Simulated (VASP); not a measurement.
# GaAs (I-4m2) in VASP: dielectric tensor with r2SCAN

Aim: the dielectric tensor of GaAs with r2SCAN.

Everything below comes from runs of VASP 6.6.1. Logs are shortened: lines on timing, memory, paths and dates and some standing lists are left out, and cuts for length are marked.

### 1 The cell of the first run

The structure is tetragonal, space group I-4m2 (No. 119). The conventional cell has a = 3.846 Å, b = 3.846 Å, c = 5.856 Å, α = 90.00°, β = 90.00°, γ = 90.00°. Ga (site symmetry -4m2) has 4 As at 2.42 Å within 3.2 Å. As (site symmetry -4m2) has 4 Ga at 2.42 Å within 3.2 Å.

### 2 Dielectric tensor, r2SCAN (epitaxial xy strain -4.0%)

INCAR reads:

```
PREC = Accurate
ENCUT = 520
EDIFF = 1E-8
ISMEAR = 0
SIGMA = 0.01
LREAL = False
LASPH = True
NELM = 80
ALGO = Normal
ISIF = 2
LWAVE = False
LCHARG = False
METAGGA = R2SCAN
LMIXTAU = True
LCALCEPS = True
```

KPOINTS reads:

```
Automatic mesh
0
Gamma
  6 6 6
```

POSCAR reads:

```
GaAs
1.0
    0.0000000000      2.7197616916      2.9278579823
    2.7197616916      0.0000000000      2.9278579823
    2.7197616916      2.7197616916      0.0000000000
Ga As
1 1
Direct
    0.0000000000      0.0000000000      0.0000000000
    0.2500000000      0.2500000000      0.2500000000
```

Potentials or basis: VASP PAW PBE potentials, release 64 (Ga_d, As).

Run with:

```sh
> cat potpaw_PBE.64/Ga_d/POTCAR potpaw_PBE.64/As/POTCAR > POTCAR
> mpirun -np 1 vasp_std > vasp.out
```

OUTCAR:

```text
PREC = Accurate
   ENCUT = 520
   EDIFF = 1E-8
   ISMEAR = 0
   LREAL = False
   LASPH = True
   NELM = 80
   ISIF = 2
   METAGGA = R2SCAN

 ion  position               nearest neighbor table
   1  0.000  0.000  0.000-   2 2.42   2 2.42   2 2.42   2 2.42
   2  0.250  0.250  0.250-   1 2.42   1 2.42   1 2.42   1 2.42

  LATTYP: Found a body centered tetragonal cell.
 ALAT       =     3.8463238707
 C/A-ratio  =     1.5224188502

  Lattice vectors:

 A1 = (  -2.7197616916,   0.0000000000,   2.9278579823)
 A2 = (   2.7197616916,   0.0000000000,   2.9278579823)
 A3 = (   0.0000000000,   2.7197616916,  -2.9278579823)

Analysis of symmetry for initial positions (statically):
=====================================================================
 Subroutine PRICEL returns:
 Original cell was already a primitive cell.

 Routine SETGRP: Setting up the symmetry group for a
 body centered tetragonal supercell.

 Subroutine GETGRP returns: Found  8 space group operations
 (whereof  8 operations were pure point group operations)
 out of a pool of 16 trial point group operations.

The static configuration has the point symmetry D_2d.

Analysis of symmetry for dynamics (positions and initial velocities):
=====================================================================
 Subroutine PRICEL returns:
 Original cell was already a primitive cell.

 Routine SETGRP: Setting up the symmetry group for a
 body centered tetragonal supercell.

 Subroutine GETGRP returns: Found  8 space group operations
 (whereof  8 operations were pure point group operations)
 out of a pool of 16 trial point group operations.

The dynamic configuration has the point symmetry D_2d.

 Subroutine INISYM returns: Found  8 space group operations
 (whereof  8 operations are pure point group operations),
 and found     1 'primitive' translations

----------------------------------------------------------------------------------------

                                     Primitive cell

  volume of cell :      43.3153

  direct lattice vectors                    reciprocal lattice vectors
     0.000000000  2.719761692  2.927857982    -0.183839636  0.183839636  0.170773310
     2.719761692  0.000000000  2.927857982     0.183839636 -0.183839636  0.170773310
     2.719761692  2.719761692  0.000000000     0.183839636  0.183839636 -0.170773310

  length of vectors
[... 137 lines left out ...]
 Fermi energy:         4.3149177502

 k-point     1 :       0.0000    0.0000    0.0000
  band No.  band energies     occupation
      1     -11.2460      2.00000
      2     -11.2271      2.00000
      3     -11.2256      2.00000
      4     -11.1381      2.00000
      5     -11.1302      2.00000
      6      -9.4242      2.00000
      7       3.7496      2.00000
      8       4.2639      2.00000
      9       4.2641      2.00000
     10   10000.0000      0.00000
     11   10000.0000      0.00000
     12   10000.0000      0.00000
     13   10000.0000      0.00000
[... 354 lines left out ...]
  band No.  band energies     occupation
      1     -11.3602      2.00000
      2     -11.1878      2.00000
      3     -11.1811      2.00000
      4     -11.1626      2.00000
      5     -11.1155      2.00000
      6      -6.8181      2.00000
      7      -2.5154      2.00000
      8       0.4961      2.00000
      9       1.3364      2.00000
     10   10000.0000      0.00000
     11   10000.0000      0.00000
     12   10000.0000      0.00000
     13   10000.0000      0.00000

 [... further k-points ...]

------------------------ aborting loop because EDIFF is reached ----------------------------------------

            Ionic dipole moment: p[ion]=(     6.79940     6.79940     7.31964 ) |e| Angst

 Total electronic dipole moment: p[elc]=(     0.01706     0.01707     0.04234 ) |e| Angst

 MACROSCOPIC STATIC DIELECTRIC TENSOR (including local field effects)
 ------------------------------------------------------
          10.387563     0.000000     0.000000
          -0.000000    10.387563     0.000000
           0.000000     0.000000    11.044790
 ------------------------------------------------------

 PIEZOELECTRIC TENSOR (including local field effects) (e Angst)
          XX          YY          ZZ          XY          YZ          ZX
  --------------------------------------------------------------------------------
  x    -0.00000    -0.00000     0.00000     0.00000    -2.24355     0.00000
  y    -0.00000     0.00000     0.00000    -0.00000     0.00000    -2.24360
  z     0.00000     0.00000     0.00000    -1.91460     0.00000     0.00000

 PIEZOELECTRIC TENSOR (including local field effects) (C/m^2)
          XX          YY          ZZ          XY          YZ          ZX
  --------------------------------------------------------------------------------
  x    -0.00000    -0.00000     0.00000     0.00000    -0.82986     0.00000
  y    -0.00000     0.00000     0.00000    -0.00000     0.00000    -0.82988
  z     0.00000     0.00000     0.00000    -0.70819     0.00000     0.00000

 BORN EFFECTIVE CHARGES (including local field effects) (in |e|, cummulative output)
 ---------------------------------------------------------------------------------
 ion    1
    1     1.95520     0.00000     0.00000
    2     0.00000     1.95520     0.00000
    3     0.00000     0.00000     2.31892
 ion    2
    1    -1.95520     0.00000     0.00000
    2     0.00000    -1.95520     0.00000
    3     0.00000     0.00000    -2.31892

  FORCE on cell =-STRESS in cart. coord.  units (eV):
  Direction    XX          YY          ZZ          XY          YZ          ZX
  --------------------------------------------------------------------------------------
  -------------------------------------------------------------------------------------
  Total        1.6066809      1.6066809      0.0353939      0.0000000     -0.0000000      0.0000000
  in kB       59.4290127     59.4290127      1.3091725      0.0000000     -0.0000000      0.0000000
  external PRESSURE =      40.0557327 kB  Pullay stress =       0.0000000 kB

 VOLUME and BASIS-vectors are now :
 -----------------------------------------------------------------------------
  energy-cutoff  :      520.00
  volume of cell :       43.32
      direct lattice vectors                 reciprocal lattice vectors
     0.000000000  2.719761692  2.927857982    -0.183839636  0.183839636  0.170773310
     2.719761692  0.000000000  2.927857982     0.183839636 -0.183839636  0.170773310
     2.719761692  2.719761692  0.000000000     0.183839636  0.183839636 -0.170773310

 POSITION                                       TOTAL-FORCE (eV/Angst)
 -----------------------------------------------------------------------------------
      0.00000      0.00000      0.00000         0.000000      0.000000      0.000000
      1.35988      1.35988      1.46393        -0.000000     -0.000000     -0.000000
 -----------------------------------------------------------------------------------
    total drift:                                0.000017      0.000017     -0.000028

  FREE ENERGIE OF THE ION-ELECTRON SYSTEM (eV)
  ---------------------------------------------------
  free  energy   TOTEN  =       -26.9723246899 eV

  energy  without entropy=      -26.9723246899  energy(sigma->0) =      -26.97232469
```

OSZICAR:

```text
N       E                     dE             d eps       ncg     rms          rms(c)
DAV:   1     0.679214745985E+02    0.67921E+02   -0.95974E+03   796   0.200E+03
DAV:   2    -0.218867478688E+02   -0.89808E+02   -0.86603E+02   845   0.365E+02
[... 13 lines left out ...]
DMP:  16    -0.269723246072E+02   -0.38325E-07   -0.30601E-07   884   0.322E-07   0.853E-07
DMP:  17    -0.269723246351E+02   -0.27886E-07   -0.22164E-07   884   0.231E-07   0.623E-07
DMP:  18    -0.269723246553E+02   -0.20202E-07   -0.16359E-07   884   0.169E-07   0.461E-07
DMP:  19    -0.269723246703E+02   -0.14953E-07   -0.12226E-07   884   0.126E-07   0.346E-07
DMP:  20    -0.269723246814E+02   -0.11155E-07   -0.91885E-08   884   0.941E-08   0.261E-07
DMP:  21    -0.269723246899E+02   -0.84683E-08   -0.69227E-08   884   0.705E-08   0.197E-07
   1 F= -.26972325E+02 E0= -.26972325E+02  d E =-.288190E-15
```

Run time: 42 min. Hardware: 1 thread of Intel Xeon 6975P-C (Granite Rapids), shared host; peak memory 0.39 GiB.

Results:

```yaml
Band_gap_on_the_k_mesh: 1.12 eV
Electronic_dielectric_tensor_diagonal: 10.39, 10.39, 11.04
Born_charges_mean_of_the_diagonal: Ga +2.08; As -2.08 e
```

Electronic dielectric tensor:
```
10.39  0.00  0.00
 0.00 10.39  0.00
 0.00  0.00 11.04
```

Born effective charge tensors (e):
atom 1, Ga
```
1.96 0.00 0.00
0.00 1.96 0.00
0.00 0.00 2.32
```
atom 2, As
```
-1.96  0.00  0.00
 0.00 -1.96  0.00
 0.00  0.00 -2.32
```

Dipole moments of the cell (e·Å, modulo the quantum; the electronic one includes what the last applied field induces): ionic 6.799, 6.799, 7.320; electronic 0.017, 0.017, 0.042

Caveat: the cell differs from its parent crystal (epitaxial xy strain -4.0%); the PAW data sets were made with another functional, which shifts forces and pressure a little. A k mesh can miss the band edges.

Checking the settings:

There is a warning in the output of the VASP run above:

```
One or more components of EFIELD_PEAD are too large for comfort. In
all probability, you are too near to the onset of Zener tunneling.
Possible SOLUTIONS:
) Choose a smaller electric field.
) Use a less dense grid of k-points.
```

The finite field is too strong for this gap and k mesh. Near the onset of Zener tunnelling the polarised state is no longer stable, and the response needn't be linear. A weaker field also needs a tight EDIFF, as the signal shrinks with it.

The run was repeated with this line in the INCAR, all else as before:

```
EFIELD_PEAD = 0.002 0.002 0.002
```

The warning no longer appears.

|  | first run | second run |
| --- | --- | --- |
| electronic dielectric constant, mean of the diagonal | 10.61 | 10.49 |
| largest Born charge in size, mean of the diagonal (e) | 2.08 | 2.07 |

With the change the dielectric constant falls by 0.12 (1.1 %). The weaker field's signal is nearer the noise of the electronic convergence, so the difference is a guide to the uncertainty rather than a correction.

Both runs used VASP 6.6.1, the later one in a build with local bug fixes that don't change this comparison. The second took 13 min on one core of an Intel Xeon 6975P-C, on a shared host.
